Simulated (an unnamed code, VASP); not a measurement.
**Cross-check of HfO2 between VASP and the unnamed code**

Aim: how closely do two programs agree when they are given the same cell, functional and k mesh? The cell is taken from a series of runs on this material, whose earlier steps may have relaxed, scaled, displaced or heated it; both programs get it as it stands.

Main program and level: unnamed code; plane waves, with VASP 6.6.1 beside it; PBE.

### 1. Set-up

The cell holds 3 atoms: 1 Hf and 2 O. Its edges and angles: a = 3.415 Å, b = 3.415 Å, c = 28.308 Å, α = 90.0°, β = 90.0°, γ = 120.0°. Vacuum lies along c.

### 2. VASP: zone-centre phonons, PBE

Second derivatives magnify differences that forces hide, and they need a tight electronic threshold.

Lines of VASP's logs that name or quote its potential files are left out.

The input, INCAR:

```
SYSTEM = HfO2
PREC = Accurate
ENCUT = 600
EDIFF = 1E-08
NELM = 120
ISMEAR = 0
SIGMA = 0.01
LREAL = .FALSE.
ALGO = Normal
GGA = PE
NBANDS = 17
LASPH = .TRUE.
LORBIT = 11
LWAVE = .FALSE.
LCHARG = .FALSE.
ISIF = 2
LDIPOL = .TRUE.
IDIPOL = 3
DIPOL = 0.5 0.5 0.353
LVHAR = .TRUE.
IBRION = 8
GGA_COMPAT = .FALSE.
EFERMI = MIDGAP
NELMDL = -8
KPAR = 2
```

The input, POSCAR:

```
HfO2
1.0
    3.4150024423      0.0000000000      0.0000000000
   -1.7075012212      2.9574788690      0.0000000000
    0.0000000000      0.0000000000     28.3080000000
Hf O
1 2
Direct
    0.0000000000      0.0000000000      0.3532570298
    0.3333333333      0.6666666667      0.3848788199
    0.6666666667      0.3333333333      0.3216352397
```

The input, KPOINTS:

```
Automatic mesh
0
Gamma
9 9 1
0 0 0
```

Potentials, in the order of the species: Hf_pv and O (PBE family, release 64).

Started as:

```
$ mpirun -np 2 vasp_std
```

Numbers of over 12 decimals in the logs are rounded to 6 here.

The program printed:

```text
[banner, memory and clock lines left out]
running    2 mpi-ranks, on    1 nodes
 distrk:  each k-point on    1 cores,    2 groups
 distr:  one band on    1 cores,    1 groups

 POSCAR found type information on POSCAR HfO
 POSCAR found :  2 types and       3 ions
 LDA part: xc-table for (Slater+PW92), standard interpolation
 POSCAR, INCAR and KPOINTS ok, starting setup
 FFT: planning ... GRIDC
 FFT: planning ... GRID_SOFT
 FFT: planning ... GRID
 WAVECAR not read
 entering main loop
       N       E                     dE             d eps       ncg     rms          rms(c)
DAV:   1     0.146236508854E+03    0.14624E+03   -0.10534E+04   512   0.105E+03
DAV:   2    -0.108589478938E+02   -0.15710E+03   -0.14985E+03   558   0.210E+02
DAV:   3    -0.353089758718E+02   -0.24450E+02   -0.24381E+02   494   0.868E+01
DAV:   4    -0.357276368295E+02   -0.41866E+00   -0.41773E+00   595   0.130E+01
DAV:   5    -0.357335529500E+02   -0.59161E-02   -0.59082E-02   584   0.138E+00
DAV:   6    -0.357337271970E+02   -0.17425E-03   -0.17409E-03   599   0.225E-01
DAV:   7    -0.357337333857E+02   -0.61887E-05   -0.61880E-05   584   0.388E-02
DAV:   8    -0.357337336235E+02   -0.23783E-06   -0.23779E-06   591   0.782E-03    0.456E+01
DAV:   9    -0.298161909201E+02    0.59175E+01   -0.34265E+01   478   0.351E+01    0.413E+01
DAV:  10    -0.296001252693E+02    0.21607E+00   -0.15591E+00   484   0.950E+00    0.272E+01
DAV:  11    -0.295525931633E+02    0.47532E-01   -0.35549E-01   575   0.507E+00    0.696E+00
DAV:  12    -0.295361162442E+02    0.16477E-01   -0.45724E-02   554   0.184E+00    0.202E+00
DAV:  13    -0.295351445971E+02    0.97165E-03   -0.35406E-03   639   0.395E-01    0.813E-02
DAV:  14    -0.295349527467E+02    0.19185E-03   -0.16189E-04   622   0.863E-02    0.540E-02
[...]
DAV:  21    -0.295358902563E+02   -0.52698E-04   -0.33885E-06   518   0.541E-03    0.317E-03
DAV:  22    -0.295359016330E+02   -0.11377E-04   -0.38975E-07   594   0.248E-03    0.162E-03
DAV:  23    -0.295359145545E+02   -0.12921E-04   -0.46948E-07   541   0.207E-03    0.640E-04
DAV:  24    -0.295359160540E+02   -0.14995E-05   -0.16833E-08   528   0.571E-04    0.400E-04
DAV:  25    -0.295359176761E+02   -0.16222E-05   -0.84725E-09   418   0.368E-04    0.670E-05
DAV:  26    -0.295359179199E+02   -0.24377E-06   -0.46467E-10   478   0.133E-04    0.601E-05
DAV:  27    -0.295359180979E+02   -0.17794E-06   -0.15188E-09   319   0.135E-04    0.245E-05
DAV:  28    -0.295359181051E+02   -0.72750E-08    0.17283E-10   474   0.410E-05
   1 F= -.29535918E+02 E0= -.29535918E+02  d E =0.000000E+00
 Linear response reoptimize wavefunctions to high precision
DAV:   1    -0.295359181140E+02   -0.88544E-08    0.20941E-10   354   0.315E-05
DAV:   2    -0.295359181141E+02   -0.10186E-09    0.23688E-10   463   0.819E-06
DAV:   3    -0.295359181141E+02    0.00000E+00    0.24299E-10   394   0.332E-06
 Linear response DOF=           4
 Linear response progress:
  Degree of freedom:   1/  4
       N       E                     dE             d eps       ncg     rms          rms(c)
RMM:   1    -0.225907852225E+00   -0.22591E+00    0.24884E+00  1022   0.101E+01
RMM:   2    -0.222214512756E+00    0.36933E-02   -0.29934E-02  1322   0.118E+00    0.817E-01
RMM:   3    -0.221300361779E+00    0.91415E-03   -0.10514E-03  1492   0.183E-01    0.459E-01
RMM:   4    -0.220502583319E+00    0.79778E-03   -0.22801E-04  1742   0.959E-02    0.190E-01
RMM:   5    -0.220097476770E+00    0.40511E-03   -0.27745E-05  1716   0.400E-02    0.161E-02
RMM:   6    -0.220125999597E+00   -0.28523E-04   -0.40607E-06  1773   0.136E-02    0.207E-02
RMM:   7    -0.220128583176E+00   -0.25836E-05   -0.47851E-07  1910   0.455E-03    0.157E-02
RMM:   8    -0.220115652687E+00    0.12930E-04    0.33689E-07  1754   0.258E-03    0.638E-04
RMM:   9    -0.220114013650E+00    0.16390E-05   -0.23376E-06  1955   0.753E-04    0.908E-05
RMM:  10    -0.220114114951E+00   -0.10130E-06   -0.17743E-06  1850   0.268E-04    0.157E-04
RMM:  11    -0.220114246585E+00   -0.13163E-06   -0.17497E-06  2001   0.135E-04    0.161E-04
RMM:  12    -0.220114300803E+00   -0.54219E-07   -0.10128E-06  1874   0.767E-05    0.118E-05
RMM:  13    -0.220114317841E+00   -0.17038E-07   -0.60286E-07  1901   0.584E-05    0.170E-05
RMM:  14    -0.220114321683E+00   -0.38418E-08   -0.31690E-07  1776   0.500E-05    0.195E-05
RMM:  15    -0.220114324494E+00   -0.28110E-08   -0.21708E-07  1633   0.466E-05    0.108E-05
RMM:  16    -0.220114326891E+00   -0.23980E-08   -0.14058E-07  1544   0.446E-05    0.310E-06
RMM:  17    -0.220114325720E+00    0.11715E-08   -0.10336E-07  1497   0.428E-05    0.248E-06
RMM:  18    -0.220114326347E+00   -0.62674E-09   -0.75209E-08  1461   0.420E-05    0.130E-06
 first order change of Fermi-energy   0.19452E-03
 force on displaced ion       1 direction 1 :  -1.909   0.000   0.000
 Linear response progress:
  Degree of freedom:   2/  4
       N       E                     dE             d eps       ncg     rms          rms(c)
RMM:   1    -0.293917164027E+00   -0.29392E+00    0.16750E+00   532   0.893E+00
RMM:   2    -0.291215332157E+00    0.27018E-02   -0.29764E-02   693   0.119E+00    0.255E-01
RMM:   3    -0.285182960962E+00    0.60324E-02   -0.10240E-02   726   0.459E-01    0.178E-01
RMM:   4    -0.283817617272E+00    0.13653E-02   -0.16629E-03   808   0.238E-01    0.126E-01
RMM:   5    -0.283120960129E+00    0.69666E-03   -0.75896E-04   840   0.125E-01    0.104E-01
RMM:   6    -0.283078941011E+00    0.42019E-04   -0.12183E-03   825   0.156E-01    0.254E-02
RMM:   7    -0.283219906267E+00   -0.14097E-03   -0.24537E-04   857   0.704E-02    0.176E-02
RMM:   8    -0.283481821349E+00   -0.26192E-03   -0.47369E-05   856   0.282E-02    0.710E-03
RMM:   9    -0.283600214882E+00   -0.11839E-03   -0.35980E-05   869   0.156E-02    0.388E-03
RMM:  10    -0.283726877227E+00   -0.12666E-03   -0.32936E-05   750   0.143E-02    0.223E-03
RMM:  11    -0.283724266951E+00    0.26103E-05   -0.60167E-06   841   0.340E-03    0.887E-04
RMM:  12    -0.283753545366E+00   -0.29278E-04   -0.67589E-06   778   0.458E-03    0.830E-04
RMM:  13    -0.283748336971E+00    0.52084E-05   -0.44951E-06   784   0.300E-03    0.279E-04
RMM:  14    -0.283742894459E+00    0.54425E-05   -0.20351E-06   802   0.159E-03    0.184E-04
[...]
RMM:  19    -0.283725330656E+00    0.19649E-06    0.23006E-07   819   0.845E-05    0.234E-05
RMM:  20    -0.283725311418E+00    0.19238E-07   -0.73518E-08   815   0.790E-05    0.824E-06
RMM:  21    -0.283725338128E+00   -0.26711E-07   -0.98942E-08   876   0.499E-05    0.314E-06
RMM:  22    -0.283725451371E+00   -0.11324E-06   -0.10394E-07   805   0.543E-05    0.405E-06
RMM:  23    -0.283725504013E+00   -0.52643E-07   -0.91690E-08   851   0.420E-05    0.375E-06
RMM:  24    -0.283725628471E+00   -0.12446E-06   -0.10010E-07   814   0.423E-05    0.155E-06
RMM:  25    -0.283725677421E+00   -0.48950E-07   -0.10578E-07   818   0.409E-05    0.640E-07
RMM:  26    -0.283725685622E+00   -0.82009E-08   -0.47852E-08   804   0.398E-05    0.399E-07
 first order change of Fermi-energy   0.16918E+00
 force on displaced ion       1 direction 3 :  -0.000   0.000 -27.312
 Linear response progress:
  Degree of freedom:   3/  4
       N       E                     dE             d eps       ncg     rms          rms(c)
RMM:   1    -0.369102205883E+00   -0.36910E+00    0.29082E-01  3174   0.384E+00
RMM:   2    -0.360957706785E+00    0.81445E-02   -0.12709E-02  2335   0.696E-01    0.734E-01
RMM:   3    -0.362261940268E+00   -0.13042E-02   -0.11451E-03  2314   0.197E-01    0.444E-01
RMM:   4    -0.364417529104E+00   -0.21556E-02   -0.78760E-04  2210   0.188E-01    0.365E-02
RMM:   5    -0.364166058571E+00    0.25147E-03   -0.54145E-05  2444   0.387E-02    0.331E-02
RMM:   6    -0.364091871651E+00    0.74187E-04   -0.39956E-06  2598   0.112E-02    0.294E-02
RMM:   7    -0.364076719053E+00    0.15153E-04   -0.28873E-07  2359   0.421E-03    0.117E-02
RMM:   8    -0.364059595453E+00    0.17124E-04   -0.40629E-07  2427   0.316E-03    0.205E-03
RMM:   9    -0.364065536432E+00   -0.59410E-05   -0.12180E-07  2699   0.912E-04    0.600E-04
RMM:  10    -0.364066236245E+00   -0.69981E-06   -0.13440E-08  2705   0.260E-04    0.200E-04
RMM:  11    -0.364065687843E+00    0.54840E-06   -0.95895E-08  2599   0.123E-04    0.213E-04
RMM:  12    -0.364065778774E+00   -0.90932E-07   -0.22131E-07  2813   0.547E-05    0.108E-05
RMM:  13    -0.364065809438E+00   -0.30663E-07    0.52384E-08  2747   0.355E-05    0.135E-05
RMM:  14    -0.364065836246E+00   -0.26809E-07   -0.32050E-08  2544   0.325E-05    0.686E-06
RMM:  15    -0.364065831267E+00    0.49794E-08    0.30514E-08  2544   0.314E-05    0.485E-06
 first order change of Fermi-energy   0.62849E-04
 force on displaced ion       2 direction 1 :  -6.831   0.001   0.001
 Linear response progress:
  Degree of freedom:   4/  4
       N       E                     dE             d eps       ncg     rms          rms(c)
RMM:   1    -0.393841583334E+00   -0.39384E+00    0.23813E-01   946   0.376E+00
RMM:   2    -0.380808819166E+00    0.13033E-01   -0.10563E-02   714   0.672E-01    0.566E-01
RMM:   3    -0.381486919575E+00   -0.67810E-03   -0.30881E-03   698   0.285E-01    0.358E-01
RMM:   4    -0.382522270794E+00   -0.10354E-02   -0.12734E-03   719   0.201E-01    0.975E-02
RMM:   5    -0.382594668332E+00   -0.72398E-04   -0.30830E-04   711   0.923E-02    0.317E-02
RMM:   6    -0.382434380207E+00    0.16029E-03   -0.17226E-05   725   0.218E-02    0.186E-02
RMM:   7    -0.382418544476E+00    0.15836E-04   -0.12302E-06   742   0.735E-03    0.606E-03
RMM:   8    -0.382416637145E+00    0.19073E-05   -0.10914E-06   721   0.496E-03    0.193E-03
RMM:   9    -0.382419997979E+00   -0.33608E-05   -0.44883E-07   757   0.211E-03    0.828E-04
RMM:  10    -0.382427399217E+00   -0.74012E-05   -0.82164E-07   742   0.249E-03    0.892E-04
RMM:  11    -0.382426183628E+00    0.12156E-05   -0.41338E-07   798   0.134E-03    0.669E-04
RMM:  12    -0.382421520662E+00    0.46630E-05    0.11840E-07   792   0.185E-03    0.306E-04
RMM:  13    -0.382419876946E+00    0.16437E-05    0.24364E-07   778   0.761E-04    0.577E-04
RMM:  14    -0.382417761776E+00    0.21152E-05   -0.77220E-07   784   0.399E-04    0.262E-04
[...]
RMM:  18    -0.382415474067E+00    0.30698E-06   -0.60562E-08   786   0.104E-04    0.277E-05
RMM:  19    -0.382415422902E+00    0.51166E-07   -0.11156E-07   766   0.588E-05    0.892E-06
RMM:  20    -0.382415477101E+00   -0.54200E-07   -0.33876E-08   784   0.482E-05    0.939E-06
RMM:  21    -0.382415512526E+00   -0.35424E-07   -0.24142E-08   751   0.384E-05    0.491E-06
RMM:  22    -0.382415565285E+00   -0.52760E-07   -0.52902E-08   759   0.370E-05    0.310E-06
RMM:  23    -0.382415580202E+00   -0.14917E-07   -0.61412E-08   726   0.291E-05    0.103E-06
RMM:  24    -0.382415600375E+00   -0.20173E-07   -0.75228E-08   745   0.289E-05    0.531E-07
RMM:  25    -0.382415609954E+00   -0.95789E-08   -0.58948E-08   710   0.276E-05    0.481E-07
 first order change of Fermi-energy  -0.12703E+01
 force on displaced ion       2 direction 3 :   0.000  -0.000 -11.183
 Linear response finished
```

OUTCAR, selected parts (step 2):

```text
ion  position               nearest neighbor table
   1  0.000  0.000  0.353-   3 2.17   2 2.17   3 2.17   2 2.17   3 2.17   2 2.17
   2  0.333  0.667  0.385-   1 2.17   1 2.17   1 2.17
   3  0.667  0.333  0.322-   1 2.17   1 2.17   1 2.17

  LATTYP: Found a hexagonal cell.
 ALAT       =     3.4150024423
 C/A-ratio  =     8.2893059312

 Subroutine GETGRP returns: Found 12 space group operations
 (whereof  6 operations were pure point group operations)

The static configuration has the point symmetry C_3v.
 The point group associated with its full space group is D_3d.

 Found     12 irreducible k-points:

   k-points           NKPTS =     12   k-points in BZ     NKDIM =     12   number of bands    NBANDS=     17

   dimension x,y,z NGX =    28 NGY =   28 NGZ =  240
   dimension x,y,z NGXF=    56 NGYF=   56 NGZF=  480

   ENCUT  =  600.0 eV  44.10 Ry    6.64 a.u.   6.82  6.82 56.54*2*pi/ulx,y,z

   NELECT =      22.0000    total number of electrons

 k-points in reciprocal lattice and weights: Automatic mesh
   0.00000000  0.00000000  0.00000000       0.012
   0.11111111  0.00000000  0.00000000       0.074
   0.22222222  0.00000000  0.00000000       0.074
   0.33333333  0.00000000  0.00000000       0.074
   0.44444444  0.00000000  0.00000000       0.074
   0.11111111  0.11111111  0.00000000       0.074
   0.22222222  0.11111111  0.00000000       0.148
   0.33333333  0.11111111  0.00000000       0.148
   0.44444444  0.11111111  0.00000000       0.074
   0.22222222  0.22222222  0.00000000       0.074
   0.33333333  0.22222222  0.00000000       0.148
   0.33333333  0.33333333  0.00000000       0.025

 dipolmoment           0.000000      0.000000      0.000000 electrons x Angstroem

 average (electrostatic) potential at core
       1 -47.4622       2 -79.1939       3 -79.1939

  Total       -5.9973159     -5.9973159     -0.3748658      0.0000000      0.0000000     -0.0000000
  in kB      -33.6082306    -33.6082306     -2.1007027      0.0000000      0.0000000     -0.0000000
  external PRESSURE =     -23.1057213 kB  Pullay stress =       0.0000000 kB

  energy-cutoff  :      600.00
  volume of cell :      285.91
      direct lattice vectors                 reciprocal lattice vectors
     3.415002442  0.000000000  0.000000000     0.292825559  0.169062915  0.000000000
    -1.707501221  2.957478869  0.000000000     0.000000000  0.338125831  0.000000000
     0.000000000  0.000000000 28.308000000     0.000000000  0.000000000  0.035325703

 POSITION                                       TOTAL-FORCE (eV/Angst)
 -----------------------------------------------------------------------------------
      0.00000      0.00000     10.00000        -0.000000      0.000000      0.000000
     -0.00000      1.97165     10.89515        -0.000000      0.000000     -0.162625
      1.70750      0.98583      9.10485         0.000000      0.000000      0.162625
 -----------------------------------------------------------------------------------
    total drift:                                0.000000      0.000000     -0.000004

 Eigenvectors and eigenvalues of the dynamical matrix
 ----------------------------------------------------

   1 f  =   14.700530 THz    92.366153 2PiTHz  490.356891 cm-1    60.796479 meV
             X         Y         Z           dx          dy          dz
      0.000000  0.000000 10.000000    -0.000000    0.000000    0.000000
     -0.000000  1.971653 10.895150    -0.000000   -0.000000   -0.707107
      1.707501  0.985826  9.104850     0.000000    0.000000    0.707107

   2 f  =   13.939675 THz    87.585559 2PiTHz  464.977497 cm-1    57.649836 meV
             X         Y         Z           dx          dy          dz
      0.000000  0.000000 10.000000     0.000000    0.000000    0.000000
     -0.000000  1.971653 10.895150    -0.577431    0.408134    0.000000
      1.707501  0.985826  9.104850     0.577431   -0.408134   -0.000000

   3 f  =   13.939675 THz    87.585559 2PiTHz  464.977497 cm-1    57.649836 meV
             X         Y         Z           dx          dy          dz
      0.000000  0.000000 10.000000     0.000000    0.000000   -0.000000
     -0.000000  1.971653 10.895150     0.408134    0.577431    0.000000
      1.707501  0.985826  9.104850    -0.408134   -0.577431    0.000000

   4 f  =   12.838034 THz    80.663748 2PiTHz  428.230728 cm-1    53.093820 meV
             X         Y         Z           dx          dy          dz
      0.000000  0.000000 10.000000    -0.000000   -0.000000    0.485393
     -0.000000  1.971653 10.895150     0.000000    0.000000   -0.618221
      1.707501  0.985826  9.104850    -0.000000   -0.000000   -0.618221

   5 f  =    4.122937 THz    25.905177 2PiTHz  137.526373 cm-1    17.051089 meV
             X         Y         Z           dx          dy          dz
      0.000000  0.000000 10.000000     0.320252   -0.226355   -0.000000
     -0.000000  1.971653 10.895150    -0.531176    0.375437    0.000000
      1.707501  0.985826  9.104850    -0.531176    0.375437    0.000000

   6 f  =    4.122937 THz    25.905177 2PiTHz  137.526373 cm-1    17.051089 meV
             X         Y         Z           dx          dy          dz
      0.000000  0.000000 10.000000    -0.226355   -0.320252    0.000000
     -0.000000  1.971653 10.895150     0.375437    0.531176    0.000000
      1.707501  0.985826  9.104850     0.375437    0.531176    0.000000

   7 f/i=    0.010148 THz     0.063762 2PiTHz    0.338500 cm-1     0.041969 meV
             X         Y         Z           dx          dy          dz
      0.000000  0.000000 10.000000    -0.909100    0.140497   -0.000000
     -0.000000  1.971653 10.895150    -0.274053    0.042354   -0.000000
      1.707501  0.985826  9.104850    -0.274053    0.042354   -0.000000

   8 f/i=    0.010148 THz     0.063762 2PiTHz    0.338500 cm-1     0.041969 meV
             X         Y         Z           dx          dy          dz
      0.000000  0.000000 10.000000    -0.140497   -0.909100   -0.000000
     -0.000000  1.971653 10.895150    -0.042354   -0.274053   -0.000000
      1.707501  0.985826  9.104850    -0.042354   -0.274053   -0.000000

   9 f/i=    1.369636 THz     8.605676 2PiTHz   45.686134 cm-1     5.664356 meV
             X         Y         Z           dx          dy          dz
      0.000000  0.000000 10.000000    -0.000000   -0.000000    0.874296
     -0.000000  1.971653 10.895150    -0.000000   -0.000000    0.343225
      1.707501  0.985826  9.104850    -0.000000   -0.000000    0.343225

 ELASTIC MODULI CONTR FROM IONIC RELAXATION (kBar)
 Direction    XX          YY          ZZ          XY          YZ          ZX
 --------------------------------------------------------------------------------
 XX         -92.9037    -92.4723   -112.1960      0.0000     -4.7231      0.0000
 YY         -92.4723    -92.9037   -112.1960      0.0000      4.7231     -0.0000
 ZZ        -112.1960   -112.1960   -135.8098      0.0000      0.0000      0.0000
 XY           0.0000      0.0000      0.0000     -0.2157     -0.0000     -5.2034
 YZ          -4.7231      4.7231      0.0000     -0.0000   -103.4075      0.0000
 ZX           0.0000     -0.0000      0.0000     -5.2034      0.0000   -125.5074
 --------------------------------------------------------------------------------

 vacuum level on the upper side and lower side of the slab         1.273         1.273
```

The gap is read on the k-mesh alone, so it is an upper bound where the band edges lie off the mesh. Energies printed during the response cycles are not total energies of the cell. Harder data sets than Hf_pv exist (the GW ones), and pressures, volumes and forces can shift noticeably with them.

### Going back: the dipole correction in a response run

The input of VASP's phonon run in step 2 combines linear response (IBRION = 8) with the dipole correction (LDIPOL). VASP doesn't warn of that, but in this version the combination can spoil the modes that move atoms along the normal. The modes show it: a free slab can be moved in any direction at no cost, so three of them must be zero, yet only two lie within 10 cm⁻¹ of zero.

The rerun leaves the dipole correction out. Changes to INCAR:

```diff
-LDIPOL = .TRUE.
-IDIPOL = 3
-DIPOL = 0.5 0.5 0.353
-LVHAR = .TRUE.
-KPAR = 2
+KPAR = 4
```

KPAR shares the k points among the ranks. The runs side by side:

| run | LDIPOL |
| --- | --- |
| first run | on |
| rerun | off |
| finite displacements | on |

The modes in cm⁻¹, with imaginary ones negative and each column sorted, so that a row need not be the same vibration throughout:

| no. | first run | rerun | finite displacements |
| --- | --- | --- | --- |
| 1 | -45.7 | -0.3 | -0.1 |
| 2 | -0.3 | -0.3 | -0.1 |
| 3 | -0.3 | -0.1 | 0.0 |
| 4 | 137.5 | 137.5 | 138.3 |
| 5 | 137.5 | 137.5 | 138.3 |
| 6 | 428.2 | 465.0 | 465.1 |
| 7 | 465.0 | 465.0 | 465.1 |
| 8 | 465.0 | 466.7 | 473.3 |
| 9 | 490.4 | 489.4 | 489.6 |

Finite displacements (IBRION = 6) are an independent check, and do work with the dipole correction. Row by row, the rerun and that check differ by at most 6.6 cm⁻¹. The first run was on 2 MPI ranks of AMD EPYC 7R43 (Zen 3), shared host. The new runs used another build of VASP 6.6.1, on 4 MPI ranks of AMD EPYC (Zen 3) in a virtual machine, shared host.

Row by row, the first run and the rerun differ most at no. 1 (-45.7 against -0.3 cm⁻¹) and no. 6 (428.2 against 465.0 cm⁻¹). These values supersede the first ones. Other numbers and conclusions above still rest on the first settings, and may be off too.

(Part 1 of 2 ends here.)

[Lines on the potential files, build, host, timing and source positions are cut from VASP's logs without a mark.]

[Logs are printed without paths, hosts, clocks, repeated set-up lines and the standing remarks that a program may print on its own settings, such as how far it seeks lower states.]

[Hosts, paths, dates, database ids (printed as entryN), source tags and the programs' standing remarks are cut or masked in the printed files.]

[VASP runs that did not converge can be left out without a line of their own.]
